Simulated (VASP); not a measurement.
# AgBr: supercell bands unfolded

AgBr, Fm-3m (no. 225), 8 atoms in the cell. PBE, bands of a supercell unfolded onto the primitive cell; PAW potentials Ag, Br (PBE set).

## Input

INCAR.step1:
```
SYSTEM = AgBr
PREC = Accurate ; ENCUT = 450
EDIFF = 1E-6 ; ISMEAR = 0
SIGMA = 0.02 ; LASPH = .True.
LREAL = .False. ; ALGO = Normal
NELM = 120 ; LWAVE = .False.
LCHARG = .False. ; NBANDS = 16
KPAR = 2 ; GGA = PE
LMAXMIX = 4
```

INCAR.step2, as INCAR.step1 but for:
```
- LREAL = .False.
- LWAVE = .False.
- NBANDS = 16
- KPAR = 2
+ LREAL = Auto
+ LWAVE = .True.
+ NBANDS = 46
+ NCORE = 4
```

INCAR.step3, as INCAR.step2 but for:
```
- NELM = 120
- LWAVE = .True.
- NCORE = 4
+ NELM = 3
+ ISTART = 1
+ LWAVE = .False.
+ LKPROJ = .True.
+ NPAR = 1
```

KPOINTS.step1:
```
k-points
0
Gamma
  10 10 5
```

KPOINTS.step2:
```
k-points
0
Gamma
  5 5 5
```

POSCAR.prim:
```
AgBr
1.0
    0.0000000000      2.8701500000      2.8701500000
    2.8701500000      0.0000000000      2.8701500000
    2.8701500000      2.8701500000      0.0000000000
Ag Br
1 1
Direct
    0.0000000000      0.0000000000      0.0000000000
    0.5000000000      0.5000000000      0.5000000000
```

POSCAR.step1:
```
AgBr
1.0
    0.0000000000      2.8701500000      2.8701500000
    2.8701500000      0.0000000000      2.8701500000
    2.8701500000      2.8701500000      0.0000000000
Ag Br
1 1
Direct
    0.0000000000      0.0000000000      0.0000000000
    0.5000000000      0.5000000000      0.5000000000
```

POSCAR.step2:
```
AgBr
1.0
    0.0000000000      5.7403000000      5.7403000000
    5.7403000000      0.0000000000      5.7403000000
    2.8701500000      2.8701500000      0.0000000000
Ag Br
4 4
Direct
    0.0000000000      0.0000000000      0.0000000000
    0.0000000000      0.5000000000      0.0000000000
    0.5000000000      0.0000000000      0.0000000000
    0.5000000000      0.5000000000      0.0000000000
    0.2500000000      0.2500000000      0.5000000000
    0.2500000000      0.7500000000      0.5000000000
    0.7500000000      0.2500000000      0.5000000000
    0.7500000000      0.7500000000      0.5000000000
```

Commands (each step's output is kept before the next begins):
```
cat potpaw_PBE.64/Ag/POTCAR potpaw_PBE.64/Br/POTCAR > POTCAR
cp INCAR.step1 INCAR
cp KPOINTS.step1 KPOINTS
cp POSCAR.step1 POSCAR
mpirun -np 4 vasp_std > vasp.out
rm WAVECAR CHG
cp INCAR.step2 INCAR
cp KPOINTS.step2 KPOINTS
cp POSCAR.step2 POSCAR
mpirun -np 4 vasp_std > vasp.out
cp INCAR.step3 INCAR
mpirun -np 1 vasp_std > vasp.out
```

## Result

- Gap after unfolding (eV): 0.67
- Smallest direct gap after unfolding (eV): 2.61
- Mean change of the direct gaps against the primitive cell (eV): 0.000

Levels next to the gap by k point of the primitive cell, with the weight of each level there (of the pseudo-orbitals, which aren't normalised, so it needn't be 1 for a state of one k point):

| k point | Highest filled (eV) | Weight | Lowest empty (eV) | Weight | Gap there in the primitive cell (eV) |
|---|---|---|---|---|---|
| (0, 0, 0) | 1.69 | 1.10 | 4.29 | 1.21 | 2.61 |
| (0.1, 0, 0) | 2.02 | 0.95 | 4.88 | 1.20 | 2.86 |
| (-0.1, 0.1, 0) | 2.58 | 0.87 | 5.62 | 1.18 | 3.04 |
| (0.1, 0.1, 0) | 1.87 | 0.85 | 5.11 | 1.19 | 3.24 |
| (0.2, 0, 0) | 2.58 | 0.86 | 5.98 | 1.18 | 3.40 |
| (-0.2, 0.1, 0) | 3.12 | 0.82 | 6.67 | 1.16 | 3.55 |
| (0.2, 0.1, 0) | 2.44 | 0.85 | 6.03 | 1.17 | 3.59 |
| (-0.5, 0, 0) | 3.62 | 0.76 | 7.36 | 1.07 | 3.73 |
| (-0.3, 0, 0) | 3.10 | 0.81 | 6.92 | 1.14 |  |
| (-0.4, 0, 0) | 3.48 | 0.77 | 7.32 | 1.09 |  |
| (-0.5, -0.5, 0) | 1.34 | 0.47 | 5.22 | 1.12 | 3.89 |
| (-0.4, -0.4, 0) | 1.61 | 0.55 | 5.61 | 1.12 |  |
| (-0.3, 0.1, 0) | 3.49 | 0.78 | 7.49 | 1.12 | 4.00 |
| (0.3, 0.1, 0.2) | 2.84 | 0.82 | 6.85 | 1.15 | 4.01 |
| (0.3, 0.1, 0) | 2.98 | 0.81 | 6.99 | 1.14 | 4.01 |
| (-0.4, -0.5, 0) | 1.56 | 0.57 | 5.59 | 1.12 |  |
| (-0.1, -0.5, 0.4) | 1.73 | 0.67 | 5.78 | 1.12 | 4.05 |
| (0.1, -0.5, 0.4) | 2.06 | 0.69 | 6.12 | 1.12 |  |
| (0.4, -0.4, 0) | 2.10 | 0.74 | 6.18 | 1.11 |  |
| (-0.2, 0.2, 0) | 3.47 | 0.78 | 7.66 | 1.15 | 4.18 |

Limits: spin-orbit coupling is left out, which changes bands, gaps and masses where heavy elements take part.

VASP 6.6.1 took 127 s on 4 cores (Intel Xeon Platinum 8375C @ 2.90GHz (Ice Lake)), a shared host.

Refining the calculation:

The output of the VASP run above holds a warning:

```
You have a (more or less) 'small supercell' and for smaller cells
it is recommended to use the reciprocal-space projection scheme!
The real-space optimization is not efficient for small cells and it
is also less accurate ...
Therefore, set LREAL=.FALSE. in the INCAR file.
```

LREAL = Auto evaluates the projectors on a real-space grid. That approximation is meant to save time in large cells, and LREAL = .FALSE. avoids its error.

The run was repeated with this line in the INCAR, all else as before:

```
LREAL = .FALSE.
```

The warning no longer appears.

|  | first run | second run |
| --- | --- | --- |
| gap on the k mesh (eV) | 0.67 | 0.67 |

Here the values hardly move, which could only be known by checking.

Both runs used VASP 6.6.1, the later one in a build with local bug fixes. The second took 133 s on one core of an Intel Xeon 6975P-C, on a shared host.
